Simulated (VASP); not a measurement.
# Compounds in the zincblende structure: G0W0

PBE, GW, VASP 6.6.1. GW scheme: G0W0; Iterations: 1; Empty bands, in units of the plane waves under the response cutoff: 1; k mesh: 4 × 4 × 4. Cutoff, mesh and other numerical settings are chosen for each system.

| System | Response cutoff (eV) | Quasiparticle gap on the mesh (eV) | Gap of the starting point on the mesh (eV) | Quasiparticle gap at the zone centre (eV) | Starting gap at the zone centre (eV) |
|---|---|---|---|---|---|
| CdS | 160 | 1.93 | 1.13 | 1.93 | 1.13 |
| AlAs | 160 | 2.03 | 1.41 | 3.06 | 2.04 |
| GaAs | 160 | 1.38 | 0.50 | 1.38 | 0.50 |
| BeSe | 200 | 3.68 | 2.51 | 6.12 | 4.67 |
| CdSe | 130 | ? | ? | ? | ? |
| BeTe | 160 | 2.67 | 1.84 | 4.61 | 3.56 |
| CdTe | 130 | 1.61 | 0.85 | 1.61 | 0.85 |
| CuI | 130 | 2.12 | 1.11 | 2.12 | 1.11 |

What does the same calculation give for CdSe?

## Answer

Quasiparticle gap on the mesh (eV): 1.17; Gap of the starting point on the mesh (eV): 0.52; Quasiparticle gap at the zone centre (eV): 1.17; Starting gap at the zone centre (eV): 0.52.

Limits: The gaps are those between levels on the mesh, so band edges that lie off it aren't seen; spin-orbit coupling is left out, which matters most with heavy elements; with meshes this small the screening of crystals with small gaps comes out far too strong, so their corrections aren't converged.

## Input for GaAs

INCAR.step1:
```
PREC = Accurate
ENCUT = 500
ISMEAR = 0
SIGMA = 0.05
LASPH = T
LREAL = F
GGA = PE
ALGO = Normal
EDIFF = 1E-8
NELM = 150
LWAVE = T
LCHARG = F
KPAR = 4
```

INCAR.step2, as INCAR.step1 but for:
```
- ALGO = Normal
- NELM = 150
+ ALGO = Exact
+ NELM = 1
+ ISTART = 1
+ NBANDS = 216
+ LOPTICS = T
```

INCAR.step3:
```
PREC = Accurate
ENCUT = 500
ISMEAR = 0
SIGMA = 0.05
LASPH = T
LREAL = F
GGA = PE
ALGO = EVGW0
NBANDS = 216
NBANDSGW = 13
ENCUTGW = 160
NOMEGA = 48
PRECFOCK = Fast
ISTART = 1
LWAVE = F
LCHARG = F
NELMGW = 1
KPAR = 4
```

KPOINTS:
```
k-points
0
Gamma
  4 4 4
```

POSCAR:
```
GaAs
1.0
    0.0000000000      2.8268500000      2.8268500000
    2.8268500000      0.0000000000      2.8268500000
    2.8268500000      2.8268500000      0.0000000000
As Ga
1 1
Direct
    0.7500000000      0.7500000000      0.7500000000
    0.0000000000      0.0000000000      0.0000000000
```

Commands (each step's output is kept before the next begins):
```
cat potpaw_PBE.64/As_GW/POTCAR potpaw_PBE.64/Ga_d_GW/POTCAR > POTCAR
cp INCAR.step1 INCAR
mpirun -np 4 vasp_std > vasp.out
cp INCAR.step2 INCAR
mpirun -np 4 vasp_std > vasp.out
cp INCAR.step3 INCAR
mpirun -np 4 vasp_std > vasp.out
```

Run times: 8 timed runs behind this (inputs of 2 atoms) needed 22 s to 1.8 min of wall time each (median 45 s), on 4 MPI ranks of various Intel Xeon processors. The hosts were shared with other jobs.

A second look at the settings:

The output of some of the VASP runs behind these results holds a warning:

```
Automatic setting of frequency mesh for GW failed. Frequency mesh
properly not suitable for determining QP energies. Consider
increasing number of kpoints.
```

The frequency grid is too coarse. The warning speaks of k-points, but it appears when OMEGAMAX/NOMEGA is more than about half the Kohn–Sham gap, and a denser frequency grid ends it on the same k mesh.

The runs in the next table were repeated with the change shown and all else as before, and then once more to test whether that is enough. The warning no longer appears. No other runs are compared here.

| run | change | quantity | first run | second run | third run |
| --- | --- | --- | --- | --- | --- |
| GaAs, PBE, 4×4×4 mesh | NOMEGA 48 → 144, OMEGAMAX default → 30, then NOMEGA 240 | quasiparticle gap (eV) | 1.38 | 1.38 | 1.36 |
| CdSe, PBE, 4×4×4 mesh | NOMEGA 48 → 128, OMEGAMAX default → 30, then NOMEGA 224 | quasiparticle gap (eV) | 1.17 | 1.17 | 1.13 |

The first change moves the values by less than 0.01 eV, and the next by up to 0.04 eV, which is a guide to the uncertainty that this setting still leaves. The k mesh, the bands and the response cutoff are unchanged, so this says nothing about their convergence.

All runs used VASP 6.6.1, the later ones in a build with local bug fixes that don't change this comparison. The second runs took 120 s to 172 s each on one core of an Intel Xeon, on a shared host.
